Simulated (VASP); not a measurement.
# MgCdS4 (P6/mmm) in VASP: a series of runs

Runs on MgCdS4. Level: PBE. Tasks: single point.

All numbers are computed with VASP 6.6.1; they aren't measurements. Logs are shortened: lines on timing, memory, paths and dates and some standing lists are left out, and cuts for length are marked.

## 1. The cell of the first run

Symmetry: P6/mmm, No. 191, hexagonal system. Conventional cell: a = 5.556 Å, b = 5.556 Å, c = 5.015 Å, α = 90.00°, β = 90.00°, γ = 120.00°. Mg (site symmetry 6/mmm) has 2 Cd at 2.51 Å within 3.3 Å. Cd (site symmetry 6/mmm) has 2 Mg at 2.51 Å within 3.3 Å. S (site symmetry 3m) has 2 S at 2.42 to 2.60 Å within 3.2 Å.

## 2. Single point, PBE

Contents of INCAR:

```
PREC = Accurate ; ENCUT = 520
EDIFF = 1E-6 ; ISMEAR = 0
SIGMA = 0.1 ; LREAL = False
LASPH = True ; NELM = 60
ALGO = Normal ; ISIF = 2
LWAVE = False ; LCHARG = False
GGA = PE ; NBANDS = 28
```

Contents of KPOINTS:

```
regular mesh
0
Gamma
  6 6 4
```

Contents of POSCAR:

```
MgCdS4
1.0
    5.5562652400      0.0000000000      0.0000000000
   -2.7781326200      4.8118668500      0.0000000000
    0.0000000000      0.0000000000      5.0145089100
Mg Cd S
1 1 4
Direct
    0.0000000000      0.0000000000      0.0000000000
    0.0000000000      0.0000000000      0.5000000000
    0.3333333300      0.6666666700      0.7408911900
    0.3333333300      0.6666666700      0.2591088100
    0.6666666700      0.3333333300      0.2591088100
    0.6666666700      0.3333333300      0.7408911900
```

Potentials or basis: VASP PAW PBE potentials, release 64 (Mg, Cd, S).

Run with:

```console
> cat potpaw_PBE.64/Mg/POTCAR potpaw_PBE.64/Cd/POTCAR potpaw_PBE.64/S/POTCAR > POTCAR
> mpirun -np 1 vasp_std > vasp.out
```

OUTCAR:

```text
PREC = Accurate
   ENCUT = 520
   EDIFF = 1E-6
   ISMEAR = 0
   LREAL = False
   LASPH = True
   NELM = 60
   ISIF = 2
   GGA = PE

 ion  position               nearest neighbor table
   1  0.000  0.000  0.000-   2 2.51   2 2.51
   2  0.000  0.000  0.500-   1 2.51   1 2.51
   3  0.333  0.667  0.741-   4 2.42   4 2.60
   4  0.333  0.667  0.259-   3 2.42   3 2.60
   5  0.667  0.333  0.259-   6 2.42   6 2.60
   6  0.667  0.333  0.741-   5 2.42   5 2.60

  LATTYP: Found a hexagonal cell.
 ALAT       =     5.5562652400
 C/A-ratio  =     0.9024963160

  Lattice vectors:

 A1 = (   5.5562652400,   0.0000000000,   0.0000000000)
 A2 = (  -2.7781326200,   4.8118668500,   0.0000000000)
 A3 = (   0.0000000000,   0.0000000000,   5.0145089100)

Analysis of symmetry for initial positions (statically):
=====================================================================
 Subroutine PRICEL returns:
 Original cell was already a primitive cell.

 Routine SETGRP: Setting up the symmetry group for a
 hexagonal supercell.

 Subroutine GETGRP returns: Found 24 space group operations
 (whereof 24 operations were pure point group operations)
 out of a pool of 24 trial point group operations.

The static configuration has the point symmetry D_6h.

Analysis of symmetry for dynamics (positions and initial velocities):
=====================================================================
 Subroutine PRICEL returns:
 Original cell was already a primitive cell.

 Routine SETGRP: Setting up the symmetry group for a
 hexagonal supercell.

 Subroutine GETGRP returns: Found 24 space group operations
 (whereof 24 operations were pure point group operations)
 out of a pool of 24 trial point group operations.

The dynamic configuration has the point symmetry D_6h.

 Subroutine INISYM returns: Found 24 space group operations
 (whereof 24 operations are pure point group operations),
 and found     1 'primitive' translations

----------------------------------------------------------------------------------------

                                     Primitive cell

  volume of cell :     134.0680

  direct lattice vectors                    reciprocal lattice vectors
     5.556265240  0.000000000  0.000000000     0.179977009  0.103909775  0.000000000
    -2.778132620  4.811866850  0.000000000     0.000000000  0.207819549  0.000000000
     0.000000000  0.000000000  5.014508910     0.000000000  0.000000000  0.199421323

  length of vectors
     5.556265240  5.556265242  5.014508910     0.207819549  0.207819549  0.199421323

  position of ions in fractional coordinates (direct lattice)
     0.000000000  0.000000000  0.000000000
     0.000000000  0.000000000  0.500000000
     0.333333330  0.666666670  0.740891190
     0.333333330  0.666666670  0.259108810
     0.666666670  0.333333330  0.259108810
     0.666666670  0.333333330  0.740891190

  ion indices of the primitive-cell ions
   primitive index   ion index
                 1           1
                 2           2
                 3           3
                 4           4
                 5           5
                 6           6

----------------------------------------------------------------------------------------

 KPOINTS: regular mesh

Automatic generation of k-mesh.
 Grid dimensions read from file:
 generate k-points for:    6    6    4

 Generating k-lattice:

  Cartesian coordinates                     Fractional coordinates (reciprocal lattice)
     0.029996168  0.017318296  0.000000000     0.166666667  0.000000000  0.000000000
     0.000000000  0.034636592  0.000000000     0.000000000  0.166666667  0.000000000
     0.000000000  0.000000000  0.049855331     0.000000000  0.000000000  0.250000000

  Length of vectors
     0.034636592  0.034636592  0.049855331

  Shift w.r.t. Gamma in fractional coordinates (k-lattice)
     0.000000000  0.000000000  0.000000000

 Subroutine IBZKPT returns following result:
 ===========================================

 Found     21 irreducible k-points:

 Following reciprocal coordinates:
            Coordinates               Weight
  0.000000  0.000000  0.000000      1.000000
  0.166667  0.000000  0.000000      6.000000
  0.333333 -0.000000  0.000000      6.000000
  0.500000 -0.000000  0.000000      3.000000
  0.166667  0.166667  0.000000      6.000000
  0.333333  0.166667  0.000000     12.000000
[... 13 lines left out ...]
  0.333333  0.166667  0.500000     12.000000
  0.333333  0.333333  0.500000      2.000000
   k-points           NKPTS =     21   k-points in BZ     NKDIM =     21   number of bands    NBANDS=     28
   number of dos      NEDOS =    301   number of ions     NIONS =      6
   total plane-waves  NPLWV =  70560
   dimension x,y,z NGX =    42 NGY =   42 NGZ =   40
   dimension x,y,z NGXF=    84 NGYF=   84 NGZF=   80
   ions per type =               1   1   4
   NGX,Y,Z   is equivalent  to a cutoff of  12.57, 12.57, 13.26 a.u.
   NGXF,Y,Z  is equivalent  to a cutoff of  25.13, 25.13, 26.52 a.u.
 SYSTEM =  unknown system
   PREC   = accura    normal or accurate (medium, high low for compatibility)
   ISTART =      0    job   : 0-new  1-cont  2-samecut
   ICHARG =      2    charge: 1-file 2-atom 10-const
   ISPIN  =      1    spin polarized calculation?
   LNONCOLLINEAR =      F non collinear calculations
   LSORBIT =      F    spin-orbit coupling
   LASPH  =      T    aspherical Exc in radial PAW
   ENCUT  =  520.0 eV  38.22 Ry    6.18 a.u.  10.33 10.33  9.32*2*pi/ulx,y,z
   NELM   =     60;   NELMIN=  2; NELMDL= -5     # of ELM steps
   EDIFF  = 0.1E-05   stopping-criterion for ELM
   LREAL  =      F    real-space projection
   EDIFFG = 0.1E-04   stopping-criterion for IOM
   NSW    =      0    number of steps for IOM
   IBRION =     -1    ionic relax: 0-MD 1-quasi-New 2-CG
   NFREE  =      0    steps in history (QN), initial steepest desc. (CG)
   ISIF   =      2    stress and relaxation
   ISYM   =      2    0-nonsym 1-usesym 2-fastsym
   POTIM  = 0.5000    time-step for ionic-motion
   TEBEG  =    0.0;   TEEND  =   0.0 temperature during run
   PSTRESS=    0.0 pullay stress
   NELECT =      38.0000    total number of electrons
   NUPDOWN=      -1.0000    fix difference up-down
   EMIN   =  10.00;   EMAX   =-10.00  energy-range for DOS
   EFERMI =   0.00;   METHOD = LEGACY
   ISMEAR =     0;   SIGMA  =   0.10  broadening in eV -4-tet -1-fermi 0-gaus
   EFERMI_NEDOS =   21; number of points for ismear=-14 and -15
   IALGO  =     38    algorithm
   IMIX   =      4    mixing-type and parameters
     AMIX     =   0.40;   BMIX     =  1.00
     AMIX_MAG =   1.60;   BMIX_MAG =  1.00
  volume/ion in A,a.u.               =      22.34       150.79
  Fermi-wavevector in a.u.,A,eV,Ry     =   1.075378  2.032169 15.734284  1.156437
  Thomas-Fermi vector in A             =   2.211233
   LORBIT       =      0    0 simple, 1 ext, 2 COOP (PROOUT), +10 PAW based schemes
   GGA     = PE    functional components
   LHFCALC =     F    Hartree Fock is set to
   AEXX    =    0.0000 exact exchange contribution
   IVDW    =     0    specifies the selected vdW correction
   LEPSILON=     F    determine dielectric tensor
   LRPA    =     F    only Hartree local field effects (RPA)
 non-spin polarized calculation
 Gauss-broadening in eV      SIGMA  =   0.10
  energy-cutoff  :      520.00
  volume of cell :      134.07
 maximum number of plane-waves:      3666
 NGX is ok and might be reduce to    42
   NGX = 21   NGY = 21   NGZ = 19

 number of electron      38.0000002 magnetization

 Free energy of the ion-electron system (eV)
  ---------------------------------------------------
  ext. energy  EPLUGINS =         0.00000000
  ---------------------------------------------------
  free energy    TOTEN  =       -15.91537242 eV

  energy without entropy =      -15.89916827  energy(sigma->0) =      -15.90727035

 E-fermi :   2.8636     XC(G=0):  -9.4439

 val. band max:        2.8210422226   @ k =   0.3333   0.3333   0.0000
 cond. band min:       2.8780383651   @ k =   0.3333   0.3333   0.5000
 fundamental gap:      0.0569961425
 Fermi energy:         2.8636435928

 k-point     1 :       0.0000    0.0000    0.0000
  band No.  band energies     occupation
      1     -11.0687      2.00000
      2      -9.8101      2.00000
      3      -7.5943      2.00000
      4      -6.4163      2.00000
      5      -5.7258      2.00000
      6      -5.3138      2.00000
[... 20 lines left out ...]
     27       8.9499      0.00000
     28       8.9499      0.00000

 k-point     2 :       0.1667    0.0000    0.0000
  band No.  band energies     occupation
      1     -11.0009      2.00000
      2      -9.8988      2.00000
      3      -7.5401      2.00000
      4      -6.4986      2.00000
      5      -5.7221      2.00000
      6      -5.3151      2.00000
[... 20 lines left out ...]
     27       8.2830      0.00000
     28       8.8220      0.00000

 k-point     3 :       0.3333   -0.0000    0.0000
  band No.  band energies     occupation
      1     -10.8224      2.00000
      2     -10.1161      2.00000
      3      -7.3948      2.00000
      4      -6.7032      2.00000
      5      -5.7149      2.00000
      6      -5.3179      2.00000
[... 20 lines left out ...]
     27       7.9497      0.00000
     28       9.4146      0.00000

 k-point     4 :       0.5000   -0.0000    0.0000
  band No.  band energies     occupation
      1     -10.6729      2.00000
      2     -10.2835      2.00000
      3      -7.2746      2.00000
      4      -6.8539      2.00000
      5      -5.7114      2.00000
      6      -5.3193      2.00000
[... 485 lines left out ...]
     27       8.6776      0.00000
     28      11.4678      0.00000

 k-point    20 :       0.3333    0.1667    0.5000
  band No.  band energies     occupation
      1      -9.7429      2.00000
      2      -9.3600      2.00000
      3      -9.1603      2.00000
      4      -8.7446      2.00000
      5      -5.6053      2.00000
      6      -5.3225      2.00000
[... 20 lines left out ...]
     27       8.7378      0.00000
     28      11.1159      0.00000

 k-point    21 :       0.3333    0.3333    0.5000
  band No.  band energies     occupation
      1      -9.5545      2.00000
      2      -9.5545      2.00000
      3      -8.9583      2.00000
      4      -8.9583      2.00000
      5      -5.6055      2.00000
      6      -5.3002      2.00000
[... 20 lines left out ...]
     27       8.9078      0.00000
     28      10.9299      0.00000

------------------------ aborting loop because EDIFF is reached ----------------------------------------

  FORCE on cell =-STRESS in cart. coord.  units (eV):
  Direction    XX          YY          ZZ          XY          YZ          ZX
  --------------------------------------------------------------------------------------
  -------------------------------------------------------------------------------------
  Total       -4.3098973     -4.3098973     -0.8423205      0.0000000      0.0000000      0.0000000
  in kB      -51.5053713    -51.5053713    -10.0661402      0.0000000      0.0000000      0.0000000
  external PRESSURE =     -37.6922943 kB  Pullay stress =       0.0000000 kB

 VOLUME and BASIS-vectors are now :
 -----------------------------------------------------------------------------
  energy-cutoff  :      520.00
  volume of cell :      134.07
      direct lattice vectors                 reciprocal lattice vectors
     5.556265240  0.000000000  0.000000000     0.179977009  0.103909775  0.000000000
    -2.778132620  4.811866850  0.000000000     0.000000000  0.207819549  0.000000000
     0.000000000  0.000000000  5.014508910     0.000000000  0.000000000  0.199421323

 POSITION                                       TOTAL-FORCE (eV/Angst)
 -----------------------------------------------------------------------------------
      0.00000      0.00000      0.00000        -0.000000      0.000000      0.000000
      0.00000      0.00000      2.50725        -0.000000      0.000000      0.000000
     -0.00000      3.20791      3.71521        -0.000000      0.000000     -0.911826
     -0.00000      3.20791      1.29930        -0.000000      0.000000      0.911826
      2.77813      1.60396      1.29930         0.000000     -0.000000      0.911826
      2.77813      1.60396      3.71521        -0.000000      0.000000     -0.911826
 -----------------------------------------------------------------------------------
    total drift:                               -0.000000     -0.000000      0.000000

  FREE ENERGIE OF THE ION-ELECTRON SYSTEM (eV)
  ---------------------------------------------------
  free  energy   TOTEN  =       -15.9153724222 eV

  energy  without entropy=      -15.8991682740  energy(sigma->0) =      -15.90727035
```

Run time: 65 s. Hardware: 1 thread of Intel Xeon Platinum 8259CL at 2.50GHz (Skylake/Cascade Lake), shared host; peak memory 0.28 GiB.

What came out:

- Free energy: -15.9154 eV
- Pressure: -3.8 GPa
- Largest force: 0.912 eV/Å
- Band gap on the k mesh: zero (band 19 reaches 3.60 eV, above the bottom of band 20 at 2.02 eV)

Forces on the atoms (eV/Å):
```
Mg   0.000  0.000  0.000
Cd   0.000  0.000  0.000
S    0.000  0.000 -0.912
S    0.000  0.000  0.912
S    0.000  0.000  0.912
S    0.000  0.000 -0.912
```

Levels at points of the mesh, in eV from the Fermi level:
| k point | band 16 | band 17 | band 18 | band 19 | band 20 | band 21 | band 22 | band 23 |
| --- | --- | --- | --- | --- | --- | --- | --- | --- |
| (0.00, 0.00, 0.00) | -2.31 | -1.01 | -1.01 | 0.74 | 0.74 | 2.05 | 4.44 | 4.44 |
| (0.50, 0.00, 0.00) | -1.22 | -1.02 | -0.57 | 0.63 | 1.25 | 2.97 | 3.26 | 3.67 |
| (0.00, 0.00, 0.50) | -1.37 | -1.37 | -1.04 | -0.85 | -0.85 | -0.70 | -0.56 | 0.28 |
| (0.50, 0.00, 0.50) | -1.01 | -0.74 | -0.38 | -0.22 | -0.08 | 0.03 | 0.25 | 0.85 |

## 3. Single point, PBE

This run uses another cell than the first one, of 24.24 Å³/atom, 1.085 times its volume.

Contents of INCAR:

```
SYSTEM = MgCdS4
PREC = Accurate
ENCUT = 520
EDIFF = 1E-7
ISMEAR = 0
SIGMA = 0.1
LREAL = .False.
LASPH = .True.
NELM = 100
ALGO = Normal
ISIF = 2
LWAVE = .False.
LCHARG = .True.
GGA = PE
LELF = .True.
LVHAR = .True.
NBANDS = 28
```

Contents of KPOINTS:

```
regular mesh
0
Gamma
  6 6 4
  0 0 0
```

Contents of POSCAR:

```
MgCdS4
1.0
    5.5777473864      0.0000000000      0.0000000000
   -2.7888736932      4.8304709325      0.0000000000
    0.0000000000      0.0000000000      5.3991218625
Mg Cd S
1 1 4
Direct
    0.0000000000      0.0000000000      0.0000000000
    0.0000000000      0.0000000000      0.5000000000
    0.3333333333      0.6666666667      0.6816495800
    0.3333333333      0.6666666667      0.3183504200
    0.6666666667      0.3333333333      0.3183504200
    0.6666666667      0.3333333333      0.6816495800
```

Potentials or basis: VASP PAW PBE potentials, release 64 (Mg, Cd, S).

Run with:

```console
> cat potpaw_PBE.64/Mg/POTCAR potpaw_PBE.64/Cd/POTCAR potpaw_PBE.64/S/POTCAR > POTCAR
> mpirun -np 1 vasp_std > vasp.out
```

It took 86 s on 1 thread of Intel Xeon Platinum 8259CL at 2.50GHz (Skylake/Cascade Lake), shared host; peak memory 0.29 GiB.

Results (log left out):

- Free energy: -17.8728 eV
- Pressure: -0.3 GPa
- Largest force: 0.222 eV/Å
- Band gap on the k mesh: zero (band 19 reaches 3.26 eV, above the bottom of band 20 at 2.60 eV)

Forces on the atoms (eV/Å):
```
Mg   0.000  0.000  0.000
Cd   0.000  0.000  0.000
S    0.000  0.000 -0.222
S    0.000  0.000  0.222
S    0.000  0.000  0.222
S    0.000  0.000 -0.222
```

Stress tensor (GPa, compression positive):
```
-0.04  0.00  0.00
 0.00 -0.04  0.00
 0.00  0.00 -0.89
```

Levels at points of the mesh, in eV from the Fermi level:
```tsv
k point	band 17	band 18	band 19	band 20	band 21	band 22
(0.00, 0.00, 0.00)	-1.47	-1.47	0.32	0.32	1.57	2.78
(0.50, 0.00, 0.00)	-1.68	-1.34	0.20	0.84	2.22	2.50
(0.00, 0.00, 0.50)	-2.04	-2.04	-1.39	-0.35	-0.35	1.54
(0.50, 0.00, 0.50)	-2.33	-0.67	-0.29	0.49	0.65	1.51
```

## 4. Single point, PBE

This run uses another cell than the first one, of 24.24 Å³/atom, 1.085 times its volume.

Contents of INCAR:

```
SYSTEM = MgCdS4
PREC = Accurate
ENCUT = 600
EDIFF = 1E-6
ISMEAR = 0
SIGMA = 0.1
LREAL = .False.
LASPH = .True.
NELM = 120
ALGO = Normal
ISIF = 2
LWAVE = .False.
LCHARG = .True.
GGA = PE
LELF = .True.
LVHAR = .True.
NBANDS = 36
GGA_COMPAT = .False.
```

KPOINTS is that of step 3.

POSCAR is that of step 3.

Potentials or basis: VASP PAW PBE potentials, release 64 (Mg_sv, Cd_sv_GW, S).

Run with:

```console
> cat potpaw_PBE.64/Mg_sv/POTCAR potpaw_PBE.64/Cd_sv_GW/POTCAR potpaw_PBE.64/S/POTCAR > POTCAR
> mpirun -np 1 vasp_std > vasp.out
```

Run time: 88 s. Hardware: 1 thread of Intel Xeon Platinum 8559C (Emerald Rapids), shared host; peak memory 0.41 GiB.

The run converged. Its results:

```
Free energy            : -17.9505 eV
Pressure               : -0.5 GPa
Largest force          : 0.220 eV/Å
Band gap on the k mesh : zero (band 27 reaches 3.76 eV, above the bottom of band 28 at 3.09 eV)
```

Forces on the atoms (eV/Å):
```
Mg   0.000  0.000  0.000
Cd   0.000  0.000  0.000
S    0.000  0.000 -0.220
S    0.000  0.000  0.220
S    0.000  0.000  0.220
S    0.000  0.000 -0.220
```

Stress tensor (GPa, compression positive):
```
-0.21  0.00  0.00
 0.00 -0.21  0.00
 0.00  0.00 -0.99
```

Levels at points of the mesh, in eV from the Fermi level:
| k point | band 24 | band 25 | band 26 | band 27 | band 28 | band 29 | band 30 | band 31 |
| --- | --- | --- | --- | --- | --- | --- | --- | --- |
| (0.00, 0.00, 0.00) | -2.80 | -1.47 | -1.47 | 0.32 | 0.32 | 1.57 | 2.80 | 3.35 |
| (0.50, 0.00, 0.00) | -1.72 | -1.68 | -1.33 | 0.20 | 0.84 | 2.22 | 2.50 | 2.89 |
| (0.00, 0.00, 0.50) | -2.14 | -2.04 | -2.04 | -1.38 | -0.35 | -0.35 | 1.54 | 2.97 |
| (0.50, 0.00, 0.50) | -2.42 | -2.33 | -0.67 | -0.29 | 0.49 | 0.66 | 1.51 | 2.31 |

Caveat: the cutoff is under 1.25 times the usual one of these potentials, so pressure, stress and relaxed cells hold a basis-set (Pulay) error.

## 5. Overview

```csv
potentials or basis,cell,cutoff (eV),second run,gap on the mesh (eV),pressure (GPa),largest force (eV/Å)
"VASP PAW PBE potentials, release 64 (Mg, Cd, S)","a = 5.556, b = 5.556, c = 5.015 Å, angles 90.0, 90.0, 120.0°, 6 atoms",520,-,none,-3.8,0.91
"VASP PAW PBE potentials, release 64 (Mg, Cd, S)","a = 5.578, b = 5.578, c = 5.399 Å, angles 90.0, 90.0, 120.0°, 6 atoms",520,-,none,-0.3,0.22
"VASP PAW PBE potentials, release 64 (Mg_sv, Cd_sv_GW, S)","a = 5.578, b = 5.578, c = 5.399 Å, angles 90.0, 90.0, 120.0°, 6 atoms",600,valence_matched,none,-0.5,0.22
```

Alike in all rows: task single point; level PBE; no spin polarisation; k mesh 6 × 6 × 4; smearing gaussian 0.1 eV.

Caveats: the cutoff is under 1.25 times the usual one of these potentials, so pressure, stress and relaxed cells hold a basis-set (Pulay) error (some runs).

Absolute energies hang on the potentials; compare differences alone.

The «fundamental gap» in VASP's log is the distance between the sampled levels on either side of the Fermi energy, which even a metal has on a finite mesh.

Checking the settings:

There is a fault in the input of one of the VASP runs behind these results (MgCdS4, PBE, 6×6×4 mesh, Mg_sv Cd_sv_GW). ENCUT = 600 eV leaves little margin over the default cutoff (ENMAX) of the Mg_sv potential. An incomplete basis shows most in the stress, where it acts as a false pressure (Pulay stress), and so also in a relaxed cell. The usual choice for stresses is about 1.3 times the largest ENMAX.

The run was repeated with this line in the INCAR, and nothing else changed:

```
ENCUT = 650
```

|  | first run | second run |
| --- | --- | --- |
| pressure (GPa) | -0.47 | -0.42 |
| largest force on an atom (eV/Å) | 0.220 | 0.221 |

Here the changes are small in absolute terms, which could only be known by checking.

Both runs used VASP 6.6.1, the later one in a build with local bug fixes that don't change this comparison. The second took 118 s on one core of an Intel Xeon 6975P-C, on a shared host.
